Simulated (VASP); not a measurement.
# LiEu4B3N6 (Im-3m) in VASP: single point with LDA+U

Aim: the single point of LiEu4B3N6 with LDA+U.

All numbers are computed with VASP 6.6.1; they aren't measurements. Logs are shortened: lines on timing, memory, paths and dates and some standing lists are left out, and cuts for length are marked.

## Step 1: The cell of the first run

Symmetry: Im-3m, No. 229, cubic system. Conventional cell: a = 7.425 Å, b = 7.425 Å, c = 7.425 Å, α = 90.00°, β = 90.00°, γ = 90.00°. Li (site symmetry m-3m) has 6 N at 2.35 Å and 8 Eu at 3.22 Å within 3.3 Å. Within 3.5 Å of Eu (site symmetry -3m) lie 6 N at 2.67 Å and 2 Li at 3.22 Å and 6 B at 3.22 Å. Within 1.8 Å of B (site symmetry 4/mmm) lie 2 N at 1.37 Å. N (site symmetry 4mm) has 1 B at 1.37 Å within 1.8 Å.

## Step 2: Single point, LDA+U, collinear spin, ferromagnetic start

INCAR

```
ALGO = Normal
EDIFF = 1E-7
ENCUT = 520
GGA = CA
ISIF = 2
ISMEAR = -1
ISPIN = 2
LASPH = T
LCHARG = F
LDAU = T
LDAUJ = 0 0 0 0
LDAUL = -1 3 -1 -1
LDAUPRINT = 1
LDAUTYPE = 2
LDAUU = 0 3.6 0 0
LMAXMIX = 6
LORBIT = 11
LREAL = F
LWAVE = F
MAGMOM = 0 7 7 7 7 0 0 0 0 0 0 0 0 0
NBANDS = 72
NELM = 150
PREC = Accurate
SIGMA = 0.1
```

KPOINTS

```
k-points
0
Gamma
  4 4 4
```

POSCAR

```
LiEu4B3N6
1.0
   -3.7125000000      3.7125000000      3.7125000000
    3.7125000000     -3.7125000000      3.7125000000
    3.7125000000      3.7125000000     -3.7125000000
Li Eu B N
1 4 3 6
Direct
    0.0000000000      0.0000000000      0.0000000000
    0.5000000000      0.5000000000      0.5000000000
    0.5000000000      0.0000000000      0.0000000000
    0.0000000000      0.0000000000      0.5000000000
    0.0000000000      0.5000000000      0.0000000000
    0.0000000000      0.5000000000      0.5000000000
    0.5000000000      0.0000000000      0.5000000000
    0.5000000000      0.5000000000      0.0000000000
    0.0000000000      0.3160000000      0.3160000000
    0.3160000000      0.0000000000      0.3160000000
    0.0000000000      0.6840000000      0.6840000000
    0.6840000000      0.0000000000      0.6840000000
    0.3160000000      0.3160000000      0.0000000000
    0.6840000000      0.6840000000      0.0000000000
```

Potentials or basis: VASP PAW PBE potentials, release 64 (Li_sv, Eu, B, N).

Command:

```console
> cat potpaw_PBE.64/Li_sv/POTCAR potpaw_PBE.64/Eu/POTCAR potpaw_PBE.64/B/POTCAR potpaw_PBE.64/N/POTCAR > POTCAR
> mpirun -np 1 vasp_std > vasp.out
```

OUTCAR:

```text
EDIFF = 1E-7
   ENCUT = 520
   GGA = CA
   ISIF = 2
   ISMEAR = -1
   ISPIN = 2
   LASPH = T
   LORBIT = 11
   LREAL = F
   NELM = 150
   PREC = Accurate

 ion  position               nearest neighbor table
   1  0.000  0.000  0.000-
   2  0.500  0.500  0.500-
   3  0.500  0.000  0.000-
   4  0.000  0.000  0.500-
   5  0.000  0.500  0.000-
   6  0.000  0.500  0.500-   9 1.37  11 1.37
   7  0.500  0.000  0.500-  10 1.37  12 1.37
   8  0.500  0.500  0.000-  13 1.37  14 1.37
   9  0.000  0.316  0.316-   6 1.37
  10  0.316  0.000  0.316-   7 1.37
  11  0.000  0.684  0.684-   6 1.37
  12  0.684  0.000  0.684-   7 1.37
  13  0.316  0.316  0.000-   8 1.37
  14  0.684  0.684  0.000-   8 1.37

  LATTYP: Found a body centered cubic cell.
 ALAT       =     7.4250000000

  Lattice vectors:

 A1 = (  -3.7125000000,   3.7125000000,   3.7125000000)
 A2 = (   3.7125000000,  -3.7125000000,   3.7125000000)
 A3 = (   3.7125000000,   3.7125000000,  -3.7125000000)

Analysis of symmetry for initial positions (statically):
=====================================================================
 Subroutine PRICEL returns:
 Original cell was already a primitive cell.

 Routine SETGRP: Setting up the symmetry group for a
 body centered cubic supercell.

 Subroutine GETGRP returns: Found 48 space group operations
 (whereof 48 operations were pure point group operations)
 out of a pool of 48 trial point group operations.

The static configuration has the point symmetry O_h .

Analysis of symmetry for dynamics (positions and initial velocities):
=====================================================================
 Subroutine PRICEL returns:
 Original cell was already a primitive cell.

 Routine SETGRP: Setting up the symmetry group for a
 body centered cubic supercell.

 Subroutine GETGRP returns: Found 48 space group operations
 (whereof 48 operations were pure point group operations)
 out of a pool of 48 trial point group operations.

The dynamic configuration has the point symmetry O_h .

Analysis of structural, dynamic, and magnetic symmetry:
=====================================================================
 Subroutine PRICEL returns:
 Original cell was already a primitive cell.

 Routine SETGRP: Setting up the symmetry group for a
 body centered cubic supercell.

 Subroutine GETGRP returns: Found 48 space group operations
 (whereof 48 operations were pure point group operations)
 out of a pool of 48 trial point group operations.

The overall configuration has the point symmetry O_h .

 Subroutine INISYM returns: Found 48 space group operations
 (whereof 48 operations are pure point group operations),
 and found     1 'primitive' translations

----------------------------------------------------------------------------------------

                                     Primitive cell

  volume of cell :     204.6724

  direct lattice vectors                    reciprocal lattice vectors
    -3.712500000  3.712500000  3.712500000     0.000000000  0.134680135  0.134680135
     3.712500000 -3.712500000  3.712500000     0.134680135  0.000000000  0.134680135
     3.712500000  3.712500000 -3.712500000     0.134680135  0.134680135  0.000000000

  length of vectors
     6.430238623  6.430238623  6.430238623     0.190466473  0.190466473  0.190466473

  position of ions in fractional coordinates (direct lattice)
     0.000000000  0.000000000  0.000000000
     0.500000000  0.500000000  0.500000000
     0.500000000  0.000000000  0.000000000
[... 126 lines left out ...]
 onsite density matrix

spin component  1
[... 144 lines left out ...]
  o =  0.0002  v =  0.0000  0.0000  0.0000  0.0000  0.0000  0.0000  0.0000 -0.4548 -0.0855 -0.3523 -0.5752  0.3523 -0.0000 -0.4548      0.0000  0.0000  0.0000  0.0000  0.0000  0.0000  0.0000  0.0000  0.0000  0.0000  0.0000  0.0000  0.0000  0.0000
  o =  0.0011  v =  0.0000  0.0000  0.0000  0.0000  0.0000  0.0000  0.0000 -0.3536  0.0000  0.4564  0.0000  0.4564 -0.5774  0.3536      0.0000  0.0000  0.0000  0.0000  0.0000  0.0000  0.0000  0.0000  0.0000  0.0000  0.0000  0.0000  0.0000  0.0000
  o =  0.0015  v =  0.0000  0.0000  0.0000  0.0000  0.0000  0.0000  0.0000  0.5891 -0.0000  0.1624  0.1160  0.3136 -0.3633 -0.6187      0.0000  0.0000  0.0000  0.0000  0.0000  0.0000  0.0000  0.0000  0.0000  0.0000  0.0000  0.0000  0.0000  0.0000
  o =  0.0015  v =  0.0000  0.0000  0.0000  0.0000  0.0000  0.0000  0.0000  0.1891  0.0000  0.5074 -0.7196 -0.4307 -0.0586 -0.0056      0.0000  0.0000  0.0000  0.0000  0.0000  0.0000  0.0000  0.0000  0.0000  0.0000  0.0000  0.0000  0.0000  0.0000
  o =  0.0028  v =  0.0000  0.0000  0.0000  0.0000  0.0000  0.0000  0.0000 -0.0390  0.9963 -0.0302 -0.0494  0.0302  0.0000 -0.0390      0.0000  0.0000  0.0000  0.0000  0.0000  0.0000  0.0000  0.0000  0.0000  0.0000  0.0000  0.0000  0.0000  0.0000
  o =  0.0053  v =  0.0000  0.0000  0.0000  0.0000  0.0000  0.0000  0.0000 -0.2538 -0.0000 -0.2713  0.1576 -0.6021 -0.6587 -0.2017      0.0000  0.0000  0.0000  0.0000  0.0000  0.0000  0.0000  0.0000  0.0000  0.0000  0.0000  0.0000  0.0000  0.0000
  o =  0.0053  v =  0.0000  0.0000  0.0000  0.0000  0.0000  0.0000  0.0000 -0.4684 -0.0000  0.5560  0.3326 -0.1422  0.3121 -0.4931      0.0000  0.0000  0.0000  0.0000  0.0000  0.0000  0.0000  0.0000  0.0000  0.0000  0.0000  0.0000  0.0000  0.0000
  o =  0.9493  v =  0.3723 -0.0000  0.1723 -0.2450  0.6131  0.5638  0.2791  0.0000  0.0000  0.0000  0.0000  0.0000  0.0000  0.0000      0.0000  0.0000  0.0000  0.0000  0.0000  0.0000  0.0000  0.0000  0.0000  0.0000  0.0000  0.0000  0.0000  0.0000
  o =  0.9493  v = -0.3899  0.0000  0.5885  0.3202  0.0125  0.4315 -0.4613  0.0000  0.0000  0.0000  0.0000  0.0000  0.0000  0.0000      0.0000  0.0000  0.0000  0.0000  0.0000  0.0000  0.0000  0.0000  0.0000  0.0000  0.0000  0.0000  0.0000  0.0000
  o =  0.9648  v =  0.4390 -0.2738  0.3400  0.5553 -0.3400 -0.0000  0.4390  0.0000  0.0000  0.0000  0.0000  0.0000  0.0000  0.0000      0.0000  0.0000  0.0000  0.0000  0.0000  0.0000  0.0000  0.0000  0.0000  0.0000  0.0000  0.0000  0.0000  0.0000
  o =  0.9700  v =  0.1076 -0.0000 -0.4123  0.6813  0.5346 -0.1136 -0.2358  0.0000  0.0000  0.0000  0.0000  0.0000  0.0000  0.0000      0.0000  0.0000  0.0000  0.0000  0.0000  0.0000  0.0000  0.0000  0.0000  0.0000  0.0000  0.0000  0.0000  0.0000
  o =  0.9700  v = -0.6037 -0.0000 -0.3473  0.1999 -0.0694  0.3869  0.5661  0.0000  0.0000  0.0000  0.0000  0.0000  0.0000  0.0000      0.0000  0.0000  0.0000  0.0000  0.0000  0.0000  0.0000  0.0000  0.0000  0.0000  0.0000  0.0000  0.0000  0.0000
  o =  0.9730  v = -0.3536 -0.0000  0.4564  0.0000  0.4564 -0.5774  0.3536  0.0000  0.0000  0.0000  0.0000  0.0000  0.0000  0.0000      0.0000  0.0000  0.0000  0.0000  0.0000  0.0000  0.0000  0.0000  0.0000  0.0000  0.0000  0.0000  0.0000  0.0000
  o =  0.9778  v = -0.1250 -0.9618 -0.0968 -0.1581  0.0968  0.0000 -0.1250  0.0000  0.0000  0.0000  0.0000  0.0000  0.0000  0.0000      0.0000  0.0000  0.0000  0.0000  0.0000  0.0000  0.0000  0.0000  0.0000  0.0000  0.0000  0.0000  0.0000  0.0000

 number of electron     110.0000002 magnetization      27.9747852

 Free energy of the ion-electron system (eV)
  ---------------------------------------------------
  ext. energy  EPLUGINS =         0.00000000
  ---------------------------------------------------
  free energy    TOTEN  =      -138.56107510 eV

  energy without entropy =     -138.51836294  energy(sigma->0) =     -138.53971902

 E-fermi :   3.9708     XC(G=0): -10.7076

 val. band max:        3.8445786482   @ k =   0.0000   0.0000   0.0000
 cond. band min:       4.1576598464   @ k =   0.0000   0.0000   0.0000
 fundamental gap:      0.3130811982
 Fermi energy:         3.9708222663

 spin component 1

 k-point     1 :       0.0000    0.0000    0.0000
  band No.  band energies     occupation
      1     -41.3289      1.00000
      2     -36.4738      1.00000
      3     -36.4232      1.00000
      4     -36.4232      1.00000
      5     -36.4232      1.00000
      6     -15.9854      1.00000
[... 549 lines left out ...]
     66       3.4159      0.99612
     67       3.7889      0.86049
 Fermi energy:         3.9708222663

 spin component 2

 k-point     1 :       0.0000    0.0000    0.0000
  band No.  band energies     occupation
      1     -41.3248      1.00000
      2     -33.6627      1.00000
      3     -33.5969      1.00000
      4     -33.5969      1.00000
      5     -33.5969      1.00000
      6     -14.2472      1.00000
[... 549 lines left out ...]
     66      10.4253      0.00000
     67      10.4932      0.00000
 [bands above 67 left out]

------------------------ aborting loop because EDIFF is reached ----------------------------------------

  FORCE on cell =-STRESS in cart. coord.  units (eV):
  Direction    XX          YY          ZZ          XY          YZ          ZX
  --------------------------------------------------------------------------------------
  -------------------------------------------------------------------------------------
  Total      -10.6707651    -10.6707651    -10.6707651      0.0000000      0.0000000     -0.0000000
  in kB      -83.5308239    -83.5308239    -83.5308239      0.0000000      0.0000000     -0.0000000
  external PRESSURE =     -83.5308239 kB  Pullay stress =       0.0000000 kB

 VOLUME and BASIS-vectors are now :
 -----------------------------------------------------------------------------
  energy-cutoff  :      520.00
  volume of cell :      204.67
      direct lattice vectors                 reciprocal lattice vectors
    -3.712500000  3.712500000  3.712500000     0.000000000  0.134680135  0.134680135
     3.712500000 -3.712500000  3.712500000     0.134680135  0.000000000  0.134680135
     3.712500000  3.712500000 -3.712500000     0.134680135  0.134680135  0.000000000

 POSITION                                       TOTAL-FORCE (eV/Angst)
 -----------------------------------------------------------------------------------
      0.00000      0.00000      0.00000         0.000000      0.000000      0.000000
      1.85625      1.85625      1.85625         0.000000      0.000000      0.000000
     -1.85625      1.85625      1.85625         0.000000      0.000000      0.000000
      1.85625      1.85625     -1.85625         0.000000      0.000000      0.000000
      1.85625     -1.85625      1.85625         0.000000      0.000000      0.000000
      3.71250      0.00000      0.00000         0.000000      0.000000     -0.000000
      0.00000      3.71250      0.00000         0.000000      0.000000     -0.000000
      0.00000      0.00000      3.71250         0.000000      0.000000      0.000000
      2.34630      0.00000      0.00000         0.806241      0.000000      0.000000
      0.00000      2.34630      0.00000         0.000000      0.806241      0.000000
      5.07870      0.00000      0.00000        -0.806241      0.000000      0.000000
      0.00000      5.07870      0.00000         0.000000     -0.806241      0.000000
      0.00000      0.00000      2.34630        -0.000000     -0.000000      0.806241
      0.00000      0.00000      5.07870        -0.000000     -0.000000     -0.806241
 -----------------------------------------------------------------------------------
    total drift:                                0.000000      0.000000     -0.000000

  FREE ENERGIE OF THE ION-ELECTRON SYSTEM (eV)
  ---------------------------------------------------
  free  energy   TOTEN  =      -138.5610751045 eV

  energy  without entropy=     -138.5183629364  energy(sigma->0) =     -138.53971902

 total charge

# of ion       s       p       d       f       tot
--------------------------------------------------
    1        2.010   0.052   0.000   0.000   2.063
    2        2.025   5.726   0.290   6.763  14.804
    3        2.025   5.726   0.290   6.763  14.804
    4        2.025   5.726   0.290   6.763  14.804
    5        2.025   5.726   0.290   6.763  14.804
    6        0.775   1.398   0.000   0.000   2.174
    7        0.775   1.398   0.000   0.000   2.174
    8        0.775   1.398   0.000   0.000   2.174
    9        1.231   2.506   0.000   0.000   3.737
   10        1.231   2.506   0.000   0.000   3.737
   11        1.231   2.506   0.000   0.000   3.737
   12        1.231   2.506   0.000   0.000   3.737
   13        1.231   2.506   0.000   0.000   3.737
   14        1.231   2.506   0.000   0.000   3.737
--------------------------------------------------
tot         19.822  42.188   1.159  27.054  90.224

 magnetization (x)

# of ion       s       p       d       f       tot
--------------------------------------------------
    1        0.000   0.002   0.000   0.000   0.002
    2       -0.008  -0.087   0.057   6.730   6.691
    3       -0.008  -0.087   0.057   6.730   6.691
    4       -0.008  -0.087   0.057   6.730   6.691
    5       -0.008  -0.087   0.057   6.730   6.691
    6        0.001   0.003   0.000   0.000   0.003
    7        0.001   0.003   0.000   0.000   0.003
    8        0.001   0.003   0.000   0.000   0.003
    9       -0.005  -0.028   0.000   0.000  -0.032
   10       -0.005  -0.028   0.000   0.000  -0.032
   11       -0.005  -0.028   0.000   0.000  -0.032
   12       -0.005  -0.028   0.000   0.000  -0.032
   13       -0.005  -0.028   0.000   0.000  -0.032
   14       -0.005  -0.028   0.000   0.000  -0.032
--------------------------------------------------
tot         -0.059  -0.507   0.229  26.918  26.582
```

Run time: 24 min. Hardware: 1 thread of AMD EPYC 7R43 (Zen 3), shared host; peak memory 0.36 GiB.

Results:

- Free energy: -138.5611 eV
- Largest force: 0.806 eV/Å
- Band gap on the k mesh: zero (filled and empty bands overlap)
- Net moment: 27.97 μB per cell
- Site moments: Li +0.00; Eu +6.69; B +0.00; N -0.03 μB
- Valence electrons inside the program's atomic spheres: Li 2.06; Eu 14.80; B 2.17; N 3.74

Forces in eV/Å, atoms in the order of the input:
```
Li   0.000  0.000  0.000
Eu   0.000  0.000  0.000
Eu   0.000  0.000  0.000
Eu   0.000  0.000  0.000
Eu   0.000  0.000  0.000
B    0.000  0.000  0.000
B    0.000  0.000  0.000
B    0.000  0.000  0.000
N    0.806  0.000  0.000
N    0.000  0.806  0.000
N   -0.806  0.000  0.000
N    0.000 -0.806  0.000
N    0.000  0.000  0.806
N    0.000  0.000 -0.806
```

Levels at points of the mesh, in eV from the Fermi level:
Spin up:
```tsv
k point	band 65	band 66	band 67	band 68	band 69	band 70	band 71
(0.00, 0.00, 0.00)	-0.61	-0.61	-0.54	-0.47	-0.47	-0.47	0.19
(0.50, 0.00, 0.00)	-0.66	-0.60	-0.51	-0.49	-0.47	0.78	1.13
(0.50, 0.50, 0.50)	-0.55	-0.55	-0.18	-0.18	-0.18	0.40	0.40
```
Spin down:
```
           k point  band 38  band 39  band 40  band 41  band 42  band 43  band 44  band 45
(0.00, 0.00, 0.00)    -4.11    -3.14    -3.14    -3.14    -0.13     0.74     0.74     2.86
(0.50, 0.00, 0.00)    -2.97    -2.92    -2.83    -2.45     1.05     1.41     1.66     1.94
(0.50, 0.50, 0.50)    -2.46    -2.13    -2.13    -2.13     1.01     1.01     1.01     1.49
```

Eigenvalues of the final occupation matrices:
```tsv
site	spin	trace	eigenvalues
site 2 f	1	6.75	0.95 0.95 0.96 0.97 0.97 0.97 0.98
site 2 f	2	0.02	0.00 0.00 0.00 0.00 0.00 0.01 0.01
site 3 f	1	6.75	0.95 0.95 0.96 0.97 0.97 0.97 0.98
site 3 f	2	0.02	0.00 0.00 0.00 0.00 0.00 0.01 0.01
site 4 f	1	6.75	0.95 0.95 0.96 0.97 0.97 0.97 0.98
site 4 f	2	0.02	0.00 0.00 0.00 0.00 0.00 0.01 0.01
site 5 f	1	6.75	0.95 0.95 0.96 0.97 0.97 0.97 0.98
site 5 f	2	0.02	0.00 0.00 0.00 0.00 0.00 0.01 0.01
```

Caveat: the cutoff is under 1.25 times the usual one of these potentials, so pressure, stress and relaxed cells hold a basis-set (Pulay) error; the PAW data sets were made with another functional, which shifts forces and pressure a little; spin-orbit coupling is left out, which moves the levels of the heavy elements.

The «fundamental gap» in VASP's log is the distance between the sampled levels on either side of the Fermi energy, which even a metal has on a finite mesh.

A second look at the settings:

The output of the VASP run above holds a warning:

```
Your highest band is occupied at some k-points! Unless you are
performing a calculation for an insulator or semiconductor, without
unoccupied bands, you have included TOO FEW BANDS!! Please increase
the parameter NBANDS in file INCAR to ensure that the highest band
is unoccupied at all k-points. It is always recommended to include
a few unoccupied bands to accelerate the convergence of
molecular-dynamics runs (even for insulators or semiconductors),
since the presence of unoccupied bands improves wavefunction
prediction and helps to suppress 'band-crossings'.
```

With 72 bands the highest one wasn't always empty. A run without an empty band can't tell whether further states should be occupied, and if they should, its results are off.

So the calculation was run again with this line in the INCAR, and nothing else changed:

```
NBANDS = 101
```

The warning no longer appears.

|  | first run | second run |
| --- | --- | --- |
| energy per atom, σ → 0 (eV) | -9.8957 | -9.8957 |
| pressure (GPa) | -8.35 | -8.36 |
| size of the cell's net moment (μB) | 27.97 | 27.97 |
| largest force on an atom (eV/Å) | 0.806 | 0.806 |

Here the values hardly move, which could only be known by checking.

Both runs used VASP 6.6.1, the later one in a build with local bug fixes. The second took 11 min on one core of an Intel Xeon 6975P-C, on a shared host.
